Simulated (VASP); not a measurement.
# PbC (Pm-3m) in VASP: vibrations by perturbation theory with LDA

Aim: the vibrations by perturbation theory of PbC with LDA.

Everything below comes from runs of VASP 6.6.1. Logs are shortened: lines on timing, memory, paths and dates and some standing lists are left out, and cuts for length are marked.

### Step 1. The cell of the first run

It takes space group Pm-3m (No. 221, cubic). The conventional cell has a = 3.181 Å, b = 3.181 Å, c = 3.181 Å, α = 90.00°, β = 90.00°, γ = 90.00°. C (site symmetry m-3m) has 8 Pb at 2.76 Å and 6 C at 3.18 Å within 3.6 Å. Within 3.6 Å of Pb (site symmetry m-3m) lie 8 C at 2.76 Å and 6 Pb at 3.18 Å.

### Step 2. Vibrations by perturbation theory, LDA

Contents of INCAR:

```
  ALGO = Normal
  EDIFF = 1E-8
  ENCUT = 520
  IBRION = 8
  ISIF = 2
  ISMEAR = -1
  LASPH = T
  LCHARG = F
  LREAL = F
  LWAVE = F
  NELM = 100
  NSW = 1
  PREC = Accurate
  SIGMA = 0.15
```

Contents of KPOINTS:

```
k-points
0
Gamma
  14 14 14
```

Contents of POSCAR:

```
PbC
1.0
    3.1815000000      0.0000000000      0.0000000000
    0.0000000000      3.1815000000      0.0000000000
    0.0000000000      0.0000000000      3.1815000000
C Pb
1 1
Direct
    0.0000000000      0.0000000000      0.0000000000
    0.5000000000      0.5000000000      0.5000000000
```

Potentials or basis: VASP PAW LDA potentials, release 64 (C, Pb_d).

On the command line:

```console
$ cat potpaw_LDA.64/C/POTCAR potpaw_LDA.64/Pb_d/POTCAR > POTCAR
$ mpirun -np 1 vasp_std > vasp.out
```

OUTCAR:

```text
EDIFF = 1E-8
   ENCUT = 520
   IBRION = 8
   ISIF = 2
   ISMEAR = -1
   LASPH = T
   LREAL = F
   NELM = 100
   NSW = 1
   PREC = Accurate

 ion  position               nearest neighbor table
   1  0.000  0.000  0.000-   2 2.76   2 2.76   2 2.76   2 2.76   2 2.76   2 2.76   2 2.76   2 2.76

   2  0.500  0.500  0.500-   1 2.76   1 2.76   1 2.76   1 2.76   1 2.76   1 2.76   1 2.76   1 2.76

  LATTYP: Found a simple cubic cell.
 ALAT       =     3.1815000000

  Lattice vectors:

 A1 = (   3.1815000000,   0.0000000000,   0.0000000000)
 A2 = (   0.0000000000,   3.1815000000,   0.0000000000)
 A3 = (   0.0000000000,   0.0000000000,   3.1815000000)

Analysis of symmetry for initial positions (statically):
=====================================================================
 Subroutine PRICEL returns:
 Original cell was already a primitive cell.

 Routine SETGRP: Setting up the symmetry group for a
 simple cubic supercell.

 Subroutine GETGRP returns: Found 48 space group operations
 (whereof 48 operations were pure point group operations)
 out of a pool of 48 trial point group operations.

The static configuration has the point symmetry O_h .

Analysis of symmetry for dynamics (positions and initial velocities):
=====================================================================
 Subroutine PRICEL returns:
 Original cell was already a primitive cell.

 Routine SETGRP: Setting up the symmetry group for a
 simple cubic supercell.

 Subroutine GETGRP returns: Found 48 space group operations
 (whereof 48 operations were pure point group operations)
 out of a pool of 48 trial point group operations.

The dynamic configuration has the point symmetry O_h .

 Subroutine INISYM returns: Found 48 space group operations
 (whereof 48 operations are pure point group operations),
 and found     1 'primitive' translations

----------------------------------------------------------------------------------------

                                     Primitive cell

  volume of cell :      32.2030

  direct lattice vectors                    reciprocal lattice vectors
     3.181500000  0.000000000  0.000000000     0.314317146  0.000000000  0.000000000
     0.000000000  3.181500000  0.000000000     0.000000000  0.314317146  0.000000000
     0.000000000  0.000000000  3.181500000     0.000000000  0.000000000  0.314317146

  length of vectors
     3.181500000  3.181500000  3.181500000     0.314317146  0.314317146  0.314317146

  position of ions in fractional coordinates (direct lattice)
     0.000000000  0.000000000  0.000000000
     0.500000000  0.500000000  0.500000000

  ion indices of the primitive-cell ions
   primitive index   ion index
                 1           1
                 2           2

----------------------------------------------------------------------------------------

 KPOINTS: k-points

Automatic generation of k-mesh.
 Grid dimensions read from file:
 generate k-points for:   14   14   14

 Generating k-lattice:

  Cartesian coordinates                     Fractional coordinates (reciprocal lattice)
     0.022451225  0.000000000  0.000000000     0.071428571  0.000000000  0.000000000
     0.000000000  0.022451225  0.000000000     0.000000000  0.071428571  0.000000000
     0.000000000  0.000000000  0.022451225     0.000000000  0.000000000  0.071428571

  Length of vectors
     0.022451225  0.022451225  0.022451225

  Shift w.r.t. Gamma in fractional coordinates (k-lattice)
     0.000000000  0.000000000  0.000000000

 Subroutine IBZKPT returns following result:
 ===========================================

 Found    120 irreducible k-points:

 Following reciprocal coordinates:
            Coordinates               Weight
  0.000000  0.000000  0.000000      1.000000
[... 81 lines left out ...]

 number of electron      18.0000002 magnetization

 Free energy of the ion-electron system (eV)
  ---------------------------------------------------
  ext. energy  EPLUGINS =         0.00000000
  ---------------------------------------------------
  free energy    TOTEN  =        -9.78554510 eV

  energy without entropy =       -9.68485822  energy(sigma->0) =       -9.73520166

 E-fermi :   8.2700     XC(G=0): -11.8102

 val. band max:        8.2576363419   @ k =   0.4286   0.2143   0.1429
 cond. band min:       8.2923009317   @ k =   0.2857   0.2143   0.0714
 fundamental gap:      0.0346645898
 Fermi energy:         8.2699653491

 k-point     1 :       0.0000    0.0000    0.0000
  band No.  band energies     occupation
      1      -8.8275      2.00000
      2      -8.8275      2.00000
      3      -8.1292      2.00000
      4      -8.1292      2.00000
      5      -8.1292      2.00000
      6      -5.7218      2.00000
      7       4.7084      2.00000
      8       7.4743      1.99011
      9       7.4743      1.99011
     10       7.4743      1.99011
     11      16.4858      0.00000
     12      16.4858      0.00000
     13      17.9331      0.00000
[... 354 lines left out ...]
  band No.  band energies     occupation
      1      -8.6786      2.00000
      2      -8.4567      2.00000
      3      -8.3214      2.00000
      4      -8.2876      2.00000
      5      -8.1894      2.00000
      6      -3.0574      2.00000
      7       0.8406      2.00000
      8       5.5863      2.00000
      9       8.9586      0.02008
     10       9.2233      0.00347
     11      12.1788      0.00000
     12      14.8025      0.00000
     13      16.1796      0.00000

 [... further k-points ...]

------------------------ aborting loop because EDIFF is reached ----------------------------------------

  FORCE on cell =-STRESS in cart. coord.  units (eV):
  Direction    XX          YY          ZZ          XY          YZ          ZX
  --------------------------------------------------------------------------------------
  -------------------------------------------------------------------------------------
  Total        0.1437041      0.1437041      0.1437041      0.0000000     -0.0000000     -0.0000000
  in kB        7.1496374      7.1496374      7.1496374      0.0000000     -0.0000000     -0.0000000
  external PRESSURE =       7.1496374 kB  Pullay stress =       0.0000000 kB

 VOLUME and BASIS-vectors are now :
 -----------------------------------------------------------------------------
  energy-cutoff  :      520.00
  volume of cell :       32.20
      direct lattice vectors                 reciprocal lattice vectors
     3.181500000  0.000000000  0.000000000     0.314317146  0.000000000  0.000000000
     0.000000000  3.181500000  0.000000000     0.000000000  0.314317146  0.000000000
     0.000000000  0.000000000  3.181500000     0.000000000  0.000000000  0.314317146

 POSITION                                       TOTAL-FORCE (eV/Angst)
 -----------------------------------------------------------------------------------
      0.00000      0.00000      0.00000         0.000000      0.000000      0.000000
      1.59075      1.59075      1.59075         0.000000      0.000000      0.000000
 -----------------------------------------------------------------------------------
    total drift:                                0.000000     -0.000000     -0.000000

  FREE ENERGIE OF THE ION-ELECTRON SYSTEM (eV)
  ---------------------------------------------------
  free  energy   TOTEN  =        -9.7855450957 eV

  energy  without entropy=       -9.6848582195  energy(sigma->0) =       -9.73520166

[... ionic steps 2 to 3 ...]

--------------------------------------- Ionic step        4  -------------------------------------------

------------------------ aborting loop because EDIFF is reached ----------------------------------------

[... ionic steps 5 to 6 ...]

--------------------------------------- Ionic step        7  -------------------------------------------

 Free energy of the ion-electron system (eV)
  ---------------------------------------------------
  ---------------------------------------------------
  free energy    TOTEN  =        -0.32395931 eV

  energy without entropy =       -0.32395933

------------------------ aborting loop because EDIFF is reached ----------------------------------------

 INTERNAL STRAIN TENSOR  FOR ION    2  DIRECTION 1   (eV/Angst):
 -----------------------------------------------------------------------------
     0.01534  0.00000  0.00000
     0.00000 -0.00486  0.00000
    -0.00000  0.00000 -0.00486

 INTERNAL STRAIN TENSOR FOR ION    2 for displacements in x,y,z  (eV/Angst):
          X           Y           Z          XY          YZ          ZX
  --------------------------------------------------------------------------------
  x     0.00000     0.00000     0.00000     0.00000     0.00000     0.00000
  y     0.00000     0.00000     0.00000     0.00000     0.00000     0.00000
  z     0.00000     0.00000     0.00000     0.00000     0.00000     0.00000

 SECOND DERIVATIVES (NOT SYMMETRIZED)
 ------------------------------------
               1X          1Y          1Z          2X          2Y          2Z
  1X     0.269004    0.000000   -0.000000   -0.269004   -0.000000    0.000000
  1Y     0.000000    0.269004   -0.000000   -0.000000   -0.269004    0.000000
  1Z    -0.000000    0.000000    0.269004    0.000000   -0.000000   -0.269004
  2X    -0.258414    0.000000   -0.000000    0.258414   -0.000000    0.000000
  2Y     0.000000   -0.258414    0.000000   -0.000000    0.258414   -0.000000
  2Z     0.000000    0.000000   -0.258414   -0.000000   -0.000000    0.258414

 Eigenvectors and eigenvalues of the dynamical matrix
 ----------------------------------------------------

   1 f  =    0.010791 THz     0.067802 2PiTHz    0.359951 cm-1     0.044628 meV
             X         Y         Z           dx          dy          dz
      0.000000  0.000000  0.000000     0.010118    0.040143    0.225949
      1.590750  1.590750  1.590750     0.042869    0.170082    0.957323
[... 21 lines left out ...]
   6 f/i=    2.403875 THz    15.103994 2PiTHz   80.184647 cm-1     9.941625 meV
             X         Y         Z           dx          dy          dz
      0.000000  0.000000  0.000000     0.973259    0.000000    0.000000
      1.590750  1.590750  1.590750    -0.229710   -0.000000    0.000000

--------------------------------------------------------------------------------------------------------

 ELASTIC MODULI CONTR FROM IONIC RELAXATION (kBar)
 Direction    XX          YY          ZZ          XY          YZ          ZX
 --------------------------------------------------------------------------------
 XX           0.0000      0.0000      0.0000      0.0000      0.0000      0.0000
 YY           0.0000      0.0000      0.0000      0.0000      0.0000      0.0000
 ZZ           0.0000      0.0000      0.0000      0.0000      0.0000      0.0000
 XY           0.0000      0.0000      0.0000      0.0000      0.0000      0.0000
 YZ           0.0000      0.0000      0.0000      0.0000      0.0000      0.0000
 ZX           0.0000      0.0000      0.0000      0.0000      0.0000      0.0000
 --------------------------------------------------------------------------------
```

Wall time 2.1 min (1 thread of Intel Xeon Platinum 8488C (Sapphire Rapids), shared host); peak memory 0.37 GiB.

Results:

```yaml
Highest_phonon_frequency_at_Γ: 0 cm⁻¹
Most_unstable_mode: 80i cm⁻¹
```

Phonon frequencies in cm⁻¹ (negative: imaginary):
```tsv
q point	frequencies
(0.000, 0.000, 0.000)	-80 -80 -80 0 0 0
```

Caveat: some modes are imaginary; spin-orbit coupling is left out, which moves the levels of the heavy elements.

A second look at the settings:

The output of the VASP run above holds a warning:

```
Your highest band is occupied at some k-points! Unless you are
performing a calculation for an insulator or semiconductor, without
unoccupied bands, you have included TOO FEW BANDS!! Please increase
the parameter NBANDS in file INCAR to ensure that the highest band
is unoccupied at all k-points. It is always recommended to include
a few unoccupied bands to accelerate the convergence of
molecular-dynamics runs (even for insulators or semiconductors),
since the presence of unoccupied bands improves wavefunction
prediction and helps to suppress 'band-crossings'.
```

With 13 bands the highest one wasn't always empty. A run without an empty band can't tell whether further states should be occupied, and if they should, its results are off.

The run was repeated with this line in the INCAR, all else as before:

```
NBANDS = 19
```

The warning no longer appears.

|  | first run | second run |
| --- | --- | --- |
| lowest mode of the calculated cell (cm⁻¹) | -80 | -80 |
| highest mode of the calculated cell (cm⁻¹) | 0 | 0 |

A negative frequency stands for an imaginary one. Here the values hardly move, which could only be known by checking.

Both runs used VASP 6.6.1, the later one in a build with local bug fixes. The second took 194 s on one core of an Intel Xeon 6975P-C, on a shared host.
